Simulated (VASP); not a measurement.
# Ce (Fm-3m) in VASP: further runs, part 2 of 2

VASP 6.6.1. Earlier steps stand in the parts before.

**4. Single point, LDA**

File INCAR:

```
SYSTEM = Ce
  PREC = Accurate
  ENCUT = 500
  EDIFF = 1E-6
  ISMEAR = 1
  SIGMA = 1.0
  LREAL = .False.
  LASPH = .True.
  NELM = 200
  ALGO = Normal
  ISIF = 2
  LWAVE = .False.
  LCHARG = .False.
  GGA = CA
  NBANDS = 12
  GGA_COMPAT = .False.
  LMAXMIX = 6
```

File KPOINTS:

```
Automatic mesh
0
Gamma
  12 12 12
  0 0 0
```

File POSCAR:

```
Ce
1.0
    0.0000000000      2.2649297842      2.2649297842
    2.2649297842      0.0000000000      2.2649297842
    2.2649297842      2.2649297842      0.0000000000
Ce
1
Direct
    0.0000000000      0.0000000000      0.0000000000
```

Potentials or basis: VASP PAW LDA potentials, release 64 (Ce).

Run with:

```
cat potpaw_LDA.64/Ce/POTCAR > POTCAR
mpirun -np 1 vasp_std > vasp.out
```

OUTCAR:

```text
SYSTEM = Ce
   PREC = Accurate
   ENCUT = 500
   EDIFF = 1E-6
   ISMEAR = 1
   LREAL = .False.
   LASPH = .True.
   NELM = 200
   ISIF = 2
   GGA = CA

 ion  position               nearest neighbor table
   1  0.000  0.000  0.000-

  LATTYP: Found a face centered cubic cell.
 ALAT       =     4.5298595684

  Lattice vectors:

 A1 = (   0.0000000000,   2.2649297842,   2.2649297842)
 A2 = (   2.2649297842,   0.0000000000,   2.2649297842)
 A3 = (   2.2649297842,   2.2649297842,   0.0000000000)

Analysis of symmetry for initial positions (statically):
=====================================================================
 Subroutine PRICEL returns:
 Original cell was already a primitive cell.

 Routine SETGRP: Setting up the symmetry group for a
 face centered cubic supercell.

 Subroutine GETGRP returns: Found 48 space group operations
 (whereof 48 operations were pure point group operations)
 out of a pool of 48 trial point group operations.

The static configuration has the point symmetry O_h .

Analysis of symmetry for dynamics (positions and initial velocities):
=====================================================================
 Subroutine PRICEL returns:
 Original cell was already a primitive cell.

 Routine SETGRP: Setting up the symmetry group for a
 face centered cubic supercell.

 Subroutine GETGRP returns: Found 48 space group operations
 (whereof 48 operations were pure point group operations)
 out of a pool of 48 trial point group operations.

The dynamic configuration has the point symmetry O_h .

 Subroutine INISYM returns: Found 48 space group operations
 (whereof 48 operations are pure point group operations),
 and found     1 'primitive' translations

----------------------------------------------------------------------------------------

                                     Primitive cell

  volume of cell :      23.2378

  direct lattice vectors                    reciprocal lattice vectors
     0.000000000  2.264929784  2.264929784    -0.220757395  0.220757395  0.220757395
     2.264929784  0.000000000  2.264929784     0.220757395 -0.220757395  0.220757395
     2.264929784  2.264929784  0.000000000     0.220757395  0.220757395 -0.220757395

  length of vectors
     3.203094419  3.203094419  3.203094419     0.382363025  0.382363025  0.382363025

  position of ions in fractional coordinates (direct lattice)
     0.000000000  0.000000000  0.000000000

  ion indices of the primitive-cell ions
   primitive index   ion index
                 1           1

----------------------------------------------------------------------------------------

 KPOINTS: Automatic mesh

Automatic generation of k-mesh.
 Grid dimensions read from file:
 generate k-points for:   12   12   12

 Generating k-lattice:

  Cartesian coordinates                     Fractional coordinates (reciprocal lattice)
    -0.018396450  0.018396450  0.018396450     0.083333333  0.000000000  0.000000000
     0.018396450 -0.018396450  0.018396450     0.000000000  0.083333333  0.000000000
     0.018396450  0.018396450 -0.018396450     0.000000000  0.000000000  0.083333333

  Length of vectors
     0.031863585  0.031863585  0.031863585

  Shift w.r.t. Gamma in fractional coordinates (k-lattice)
     0.000000000  0.000000000  0.000000000

 Subroutine IBZKPT returns following result:
 ===========================================

 Found     72 irreducible k-points:

 Following reciprocal coordinates:
            Coordinates               Weight
  0.000000  0.000000  0.000000      1.000000
  0.083333  0.000000  0.000000      8.000000
  0.166667  0.000000  0.000000      8.000000
  0.250000  0.000000  0.000000      8.000000
  0.333333  0.000000  0.000000      8.000000
  0.416667  0.000000  0.000000      8.000000
[... 16 lines left out ...]
  0.500000  0.166667  0.000000     24.000000
 -0.416667  0.166667  0.000000     24.000000
 [... further k-points ...]
   k-points           NKPTS =     72   k-points in BZ     NKDIM =     72   number of bands    NBANDS=     12
   number of dos      NEDOS =    301   number of ions     NIONS =      1
   total plane-waves  NPLWV =  13824
   dimension x,y,z NGX =    24 NGY =   24 NGZ =   24
   dimension x,y,z NGXF=    48 NGYF=   48 NGZF=   48
   ions per type =               1
   NGX,Y,Z   is equivalent  to a cutoff of  12.46, 12.46, 12.46 a.u.
   NGXF,Y,Z  is equivalent  to a cutoff of  24.91, 24.91, 24.91 a.u.
 SYSTEM =  Ce
   PREC   = accura    normal or accurate (medium, high low for compatibility)
   ISTART =      0    job   : 0-new  1-cont  2-samecut
   ICHARG =      2    charge: 1-file 2-atom 10-const
   ISPIN  =      1    spin polarized calculation?
   LNONCOLLINEAR =      F non collinear calculations
   LSORBIT =      F    spin-orbit coupling
   LASPH  =      T    aspherical Exc in radial PAW
   ENCUT  =  500.0 eV  36.75 Ry    6.06 a.u.   5.84  5.84  5.84*2*pi/ulx,y,z
   NELM   =    200;   NELMIN=  2; NELMDL= -5     # of ELM steps
   EDIFF  = 0.1E-05   stopping-criterion for ELM
   LREAL  =      F    real-space projection
   EDIFFG = 0.1E-04   stopping-criterion for IOM
   NSW    =      0    number of steps for IOM
   IBRION =     -1    ionic relax: 0-MD 1-quasi-New 2-CG
   NFREE  =      0    steps in history (QN), initial steepest desc. (CG)
   ISIF   =      2    stress and relaxation
   ISYM   =      2    0-nonsym 1-usesym 2-fastsym
   POTIM  = 0.5000    time-step for ionic-motion
   TEBEG  =    0.0;   TEEND  =   0.0 temperature during run
   PSTRESS=    0.0 pullay stress
   NELECT =      12.0000    total number of electrons
   NUPDOWN=      -1.0000    fix difference up-down
   EMIN   =  10.00;   EMAX   =-10.00  energy-range for DOS
   EFERMI =   0.00;   METHOD = LEGACY
   ISMEAR =     1;   SIGMA  =   1.00  broadening in eV -4-tet -1-fermi 0-gaus
   EFERMI_NEDOS =   21; number of points for ismear=-14 and -15
   IALGO  =     38    algorithm
   IMIX   =      4    mixing-type and parameters
     AMIX     =   0.40;   BMIX     =  1.00
     AMIX_MAG =   1.60;   BMIX_MAG =  1.00
  volume/ion in A,a.u.               =      23.24       156.82
  Fermi-wavevector in a.u.,A,eV,Ry     =   1.313421  2.482005 23.471054  1.725074
  Thomas-Fermi vector in A             =   2.443745
   LORBIT       =      0    0 simple, 1 ext, 2 COOP (PROOUT), +10 PAW based schemes
   GGA     = CA    functional components
   LHFCALC =     F    Hartree Fock is set to
   AEXX    =    0.0000 exact exchange contribution
   IVDW    =     0    specifies the selected vdW correction
   LEPSILON=     F    determine dielectric tensor
   LRPA    =     F    only Hartree local field effects (RPA)
 non-spin polarized calculation
 Methfessel and Paxton  Order N= 1 SIGMA  =   1.00
  energy-cutoff  :      500.00
  volume of cell :       23.24
 maximum number of plane-waves:       609
   NGX = 11   NGY = 11   NGZ = 11

 number of electron      11.9999999 magnetization

 Free energy of the ion-electron system (eV)
  ---------------------------------------------------
  ext. energy  EPLUGINS =         0.00000000
  ---------------------------------------------------
  free energy    TOTEN  =        -6.72184117 eV

  energy without entropy =       -6.89240015  energy(sigma->0) =       -6.77869417

 E-fermi :  10.6113     XC(G=0): -12.1403

 val. band max:       10.6046156748   @ k =  -0.2500   0.0833   0.0000
 cond. band min:      10.6367886125   @ k =  -0.1667   0.1667   0.0000
 fundamental gap:      0.0321729376
 Fermi energy:        10.6113077331

 k-point     1 :       0.0000    0.0000    0.0000
  band No.  band energies     occupation
      1     -24.1135      2.00000
      2      -4.6187      2.00000
      3      -4.6187      2.00000
      4      -4.6187      2.00000
      5       8.2432      2.00409
      6      10.3737      1.38985
      7      11.1335      0.23595
      8      11.1335      0.23595
      9      11.1335      0.23595
     10      12.0768     -0.05832
     11      12.0768     -0.05832
     12      12.3627     -0.03273
[... 331 lines left out ...]
 k-point    24 :      -0.4167    0.1667    0.0000
  band No.  band energies     occupation
      1     -23.1914      2.00000
      2      -8.2897      2.00000
      3      -5.9865      2.00000
      4      -5.2900      2.00000
      5       9.2593      2.06675
      6      10.0530      1.80089
      7      11.1540      0.21473
      8      11.2117      0.15961
      9      11.4943     -0.01668
     10      11.6569     -0.05847
     11      11.8950     -0.06993
     12      11.9216     -0.06892

 [... further k-points ...]

------------------------ aborting loop because EDIFF is reached ----------------------------------------

  FORCE on cell =-STRESS in cart. coord.  units (eV):
  Direction    XX          YY          ZZ          XY          YZ          ZX
  --------------------------------------------------------------------------------------
  -------------------------------------------------------------------------------------
  Total       -0.1648495     -0.1648495     -0.1648495      0.0000000      0.0000000      0.0000000
  in kB      -11.3659055    -11.3659055    -11.3659055      0.0000000      0.0000000      0.0000000
  external PRESSURE =     -11.3659055 kB  Pullay stress =       0.0000000 kB

 VOLUME and BASIS-vectors are now :
 -----------------------------------------------------------------------------
  energy-cutoff  :      500.00
  volume of cell :       23.24
      direct lattice vectors                 reciprocal lattice vectors
     0.000000000  2.264929784  2.264929784    -0.220757395  0.220757395  0.220757395
     2.264929784  0.000000000  2.264929784     0.220757395 -0.220757395  0.220757395
     2.264929784  2.264929784  0.000000000     0.220757395  0.220757395 -0.220757395

 POSITION                                       TOTAL-FORCE (eV/Angst)
 -----------------------------------------------------------------------------------
      0.00000      0.00000      0.00000        -0.000000     -0.000000     -0.000000
 -----------------------------------------------------------------------------------
    total drift:                               -0.000000      0.000000     -0.000000

  FREE ENERGIE OF THE ION-ELECTRON SYSTEM (eV)
  ---------------------------------------------------
  free  energy   TOTEN  =        -6.7218411715 eV

  energy  without entropy=       -6.8924001520  energy(sigma->0) =       -6.77869417
```

OSZICAR:

```text
N       E                     dE             d eps       ncg     rms          rms(c)
DAV:   1     0.862276104832E+02    0.86228E+02   -0.51392E+03  1752   0.122E+03
DAV:   2    -0.203898364505E+01   -0.88267E+02   -0.81889E+02  2192   0.185E+02
DAV:   3    -0.711069585026E+01   -0.50717E+01   -0.48048E+01  1944   0.620E+01
DAV:   4    -0.730506067769E+01   -0.19436E+00   -0.18917E+00  3092   0.976E+00
DAV:   5    -0.730998170071E+01   -0.49210E-02   -0.50490E-02  2452   0.157E+00    0.570E+02
DAV:   6    -0.747200053601E+01   -0.16202E+00   -0.11548E+01  2540   0.222E+01    0.387E+01
DAV:   7    -0.831682575141E+01   -0.84483E+00   -0.20648E+01  2720   0.365E+01    0.430E+02
DAV:   8    -0.748672696239E+01    0.83010E+00   -0.11196E+00  2520   0.824E+00    0.246E+02
DAV:   9    -0.675558140812E+01    0.73115E+00   -0.17172E+00  2596   0.101E+01    0.279E+01
DAV:  10    -0.673666821977E+01    0.18913E-01   -0.69220E-02  3028   0.184E+00    0.241E+01
DAV:  11    -0.672231827970E+01    0.14350E-01   -0.81701E-02  2548   0.217E+00    0.169E+01
DAV:  12    -0.672206080623E+01    0.25747E-03   -0.24873E-03  2640   0.468E-01    0.783E-01
DAV:  13    -0.672188211888E+01    0.17869E-03    0.98698E-04  2752   0.101E-01    0.941E-01
DAV:  14    -0.672184570982E+01    0.36409E-04    0.18612E-04  2644   0.518E-02    0.151E-01
DAV:  15    -0.672184157062E+01    0.41392E-05    0.21768E-05  2912   0.192E-02    0.125E-01
DAV:  16    -0.672184117151E+01    0.39911E-06    0.36856E-06  1076   0.385E-03
   1 F= -.67218412E+01 E0= -.67786942E+01  d E =0.170559E+00
```

stdout:

```text
POSCAR found type information on POSCAR Ce
 POSCAR found :  1 types and       1 ions
 scaLAPACK will be used
 LDA part: xc-table for (Slater(with rela. corr.)+CA(PZ))
 , standard interpolation
 POSCAR, INCAR and KPOINTS ok, starting setup
 FFT: planning ... GRIDC
 FFT: planning ... GRID_SOFT
 FFT: planning ... GRID
 WAVECAR not read
 entering main loop
 -----------------------------------------------------------------------------
|                                                                             |
|                                                                             |
|     Your highest band is occupied at some k-points! Unless you are          |
|     performing a calculation for an insulator or semiconductor, without     |
|     unoccupied bands, you have included TOO FEW BANDS!! Please increase     |
|     the parameter NBANDS in file INCAR to ensure that the highest band      |
|     is unoccupied at all k-points. It is always recommended to include      |
|     a few unoccupied bands to accelerate the convergence of                 |
|     molecular-dynamics runs (even for insulators or semiconductors),        |
|     since the presence of unoccupied bands improves wavefunction            |
|     prediction and helps to suppress 'band-crossings'.                      |
|                                                                             |
 -----------------------------------------------------------------------------
```

Wall time 62 s (1 thread of Intel Xeon 8259CL, shared host); peak memory 0.12 GiB.

Results:

```yaml
Free_energy: -6.7218 eV
Pressure: -1.1 GPa
Band_gap_on_the_k_mesh: zero (bands 6 and 7 overlap by 0.33 eV)
```

Caveat: the highest band isn't always empty, so the run may have too few bands; so wide a smearing shifts energies and pressures; spin-orbit coupling is left out, which moves the levels of the heavy elements; semilocal functionals describe open f shells poorly, which spoils levels, moments and volumes. Spin polarisation is off, so any magnetic state and its effect on volume and gap are missing.

**5. Single point, LDA**

File INCAR:

```
PREC     = Accurate       # precision mode
ENCUT    = 500            # plane-wave cutoff, eV
EDIFF    = 1E-6           # SCF threshold, eV
ISMEAR   = 1              # smearing method
SIGMA    = 0.03           # smearing width, eV
LREAL    = False          # projectors in reciprocal space
LASPH    = True           # aspherical terms in the spheres
NELM     = 200            # most SCF steps
ALGO     = Normal         # electronic algorithm
ISIF     = 2              # what is computed and relaxed
LWAVE    = False          # write WAVECAR
LCHARG   = True           # write CHGCAR
GGA      = CA             # functional
LELF     = True           # ELF
LVHAR    = True         
NBANDS   = 12             # bands
GGA_COMPAT= False        
LMAXMIX  = 6              # l up to which the mixer works
```

File KPOINTS:

```
Automatic mesh
0
Gamma
  12 12 12
```

POSCAR is that of step 4.

Run with:

```
cat potpaw_LDA.64/Ce/POTCAR > POTCAR
mpirun -np 1 vasp_std > vasp.out
```

It took 54 s on 1 thread of Intel Xeon 8259CL, shared host; peak memory 0.12 GiB.

The run converged. Its results:

```
Free energy            : -6.9011 eV
Pressure               : -0.9 GPa
Band gap on the k mesh : zero (bands 6 and 7 overlap by 0.31 eV)
```

Levels at points of the mesh, in eV from the Fermi level:
```
           k point  band 3  band 4  band 5  band 6  band 7  band 8  band 9  band 10
(0.00, 0.00, 0.00)  -15.35  -15.35   -2.46   -0.40    0.35    0.35    0.35     1.28
(0.50, 0.00, 0.00)  -15.86  -15.86   -2.29   -0.30    0.43    0.43    0.87     1.10
(0.50, 0.50, 0.00)  -16.80  -16.80   -3.45   -2.80    0.48    0.66    0.66     0.79
```

Caveat: spin-orbit coupling is left out, which moves the levels of the heavy elements; semilocal functionals describe open f shells poorly, which spoils levels, moments and volumes.

**6. Overview**

| smearing | gap on the mesh (eV) | pressure (GPa) |
| --- | --- | --- |
| methfessel-paxton 0.2 eV | none | -1.0 |
| methfessel-paxton 0.3 eV | none | -1.2 |
| methfessel-paxton 1 eV | none | -1.1 |
| methfessel-paxton 0.03 eV | none | -0.9 |

Alike in all rows: task single point; level LDA; potentials or basis VASP PAW LDA potentials, release 64 (Ce); no spin polarisation; cell as given; k mesh 12 × 12 × 12; cutoff (eV) 500.

Caveats: spin-orbit coupling is left out, which moves the levels of the heavy elements; semilocal functionals describe open f shells poorly, which spoils levels, moments and volumes; the highest band isn't always empty, so the run may have too few bands (at least some runs); so wide a smearing shifts energies and pressures (at least some runs).

Absolute energies hang on the potentials; compare differences alone.

The gap in the log of VASP goes by the Fermi energy; the results here count the filled bands.

A second look at the settings:

There is a warning in the output of one of the VASP runs behind these results (Ce, LDA, 12×12×12 mesh):

```
Your highest band is occupied at some k-points! Unless you are
performing a calculation for an insulator or semiconductor, without
unoccupied bands, you have included TOO FEW BANDS!! Please increase
the parameter NBANDS in file INCAR to ensure that the highest band
is unoccupied at all k-points. It is always recommended to include
a few unoccupied bands to accelerate the convergence of
molecular-dynamics runs (even for insulators or semiconductors),
since the presence of unoccupied bands improves wavefunction
prediction and helps to suppress 'band-crossings'.
```

With 12 bands the highest one wasn't always empty. A run without an empty band can't tell whether further states should be occupied, and if they should, its results are off.

The run was repeated with this line in the INCAR, and nothing else changed:

```
NBANDS = 18
```

The warning no longer appears.

|  | first run | second run |
| --- | --- | --- |
| energy per atom, σ → 0 (eV) | -6.7787 | -6.7849 |
| pressure (GPa) | -1.14 | -1.54 |

With the change the energy per atom falls by 0.0062 eV and the pressure falls by 0.40 GPa. As far as this setting goes, the second run's values are the better ones. The other settings and the input cell are as before, and weren't tested.

Both runs used VASP 6.6.1, the later one in a build with local bug fixes that don't change this comparison. The second took 12 s on one core of an Intel Xeon 6975P-C, on a shared host.
